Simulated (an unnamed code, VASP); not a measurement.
TaSi5: VASP beside the unnamed code

```
CELL_PARAMETERS angstrom
2.98400 0.00000 0.00000
-1.49200 2.58422 0.00000
0.00000 0.00000 15.07904
ATOMIC_POSITIONS crystal
Ta 0.00000 0.00000 0.00000
Si 0.66667 0.33333 0.83495
Si 0.00000 0.00000 0.66732
Si 0.66667 0.33333 0.50000
Si 0.00000 0.00000 0.33268
Si 0.66667 0.33333 0.16505
```

Change from the starting cell: species swapped into the Mg5Cd type (P-6m2, No. 187).

Alike in both runs: task relaxation of cell and atoms; functional PBE; k mesh 6 × 6 × 1; occupations gaussian, width 0.1 eV; no spin polarisation.

```csv
,VASP,unnamed code
version,VASP 6.6.1,unnamed code
potentials or method,"VASP PAW PBE potentials, release 64 (Ta_pv, Si)","scalar-relativistic, plane waves, PAW"
plane-wave cutoff (eV),600,420
valence electrons in the cell,31,33
```

```tsv
	VASP	unnamed code	unnamed code less VASP
gap on the k mesh at the Fermi level, each at its own relaxed structure (eV)	none	none	-
relaxed volume (Å³/atom)	15.50	15.53	+0.028
relaxed cell length with the largest relative difference (Å)	2.777	2.781	+0.0040
energy change over the relaxation (meV/atom)	-261	-261	-0.1
```

A gap of «none» marks a metal or a gap that the smearing closes. The two sets of potentials don't hold the same shells in valence.

Caveats: the k mesh is coarse (spacing up to 0.42 Å⁻¹), so the values aren't converged; the volume moved by over 15 % (VASP); the bands computed are all filled at some k points, so no gap is given. Spin-orbit coupling is left out, which matters for the levels of Ta.

How long it took:

|  | VASP | unnamed code |
| --- | --- | --- |
| wall time | not given | 14 s |
| run on | 1 core | 1 thread |
| processor | Intel Xeon 6975P-C (Granite Rapids) | Arm Neoverse V1 |
| launch command | `mpirun -np 1 vasp_std > vasp.out` | `dft run input.yaml --threads 1 --pin off --max-ram 2560MiB --backend cpu --events-out ev --progress --plain --runs-dir out` |

Each run was timed once on a shared host, so it is rough. The unnamed code's time covers its whole relaxation, of 6 steps. The unnamed code was a development build. These times show the scale of the cost.

Refining the calculation:

There is a warning in the output of the VASP run above:

```
Your highest band is occupied at some k-points! Unless you are
performing a calculation for an insulator or semiconductor, without
unoccupied bands, you have included TOO FEW BANDS!! Please increase
the parameter NBANDS in file INCAR to ensure that the highest band
is unoccupied at all k-points. It is always recommended to include
a few unoccupied bands to accelerate the convergence of
molecular-dynamics runs (even for insulators or semiconductors),
since the presence of unoccupied bands improves wavefunction
prediction and helps to suppress 'band-crossings'.
```

With 19 bands the highest one wasn't always empty. A run without an empty band can't tell whether further states should be occupied, and if they should, its results are off.

So the calculation was run again with this line in the INCAR, and nothing else changed:

```
NBANDS = 27
```

The warning no longer appears.

|  | first run | second run |
| --- | --- | --- |
| relaxed volume per atom (Å³) | 15.50 | 15.52 |
| relaxed length of the first cell vector (Å) | 2.777 | 2.780 |

Here the values hardly move, which could only be known by checking.

Both runs used VASP 6.6.1, the later one in a build with local bug fixes.
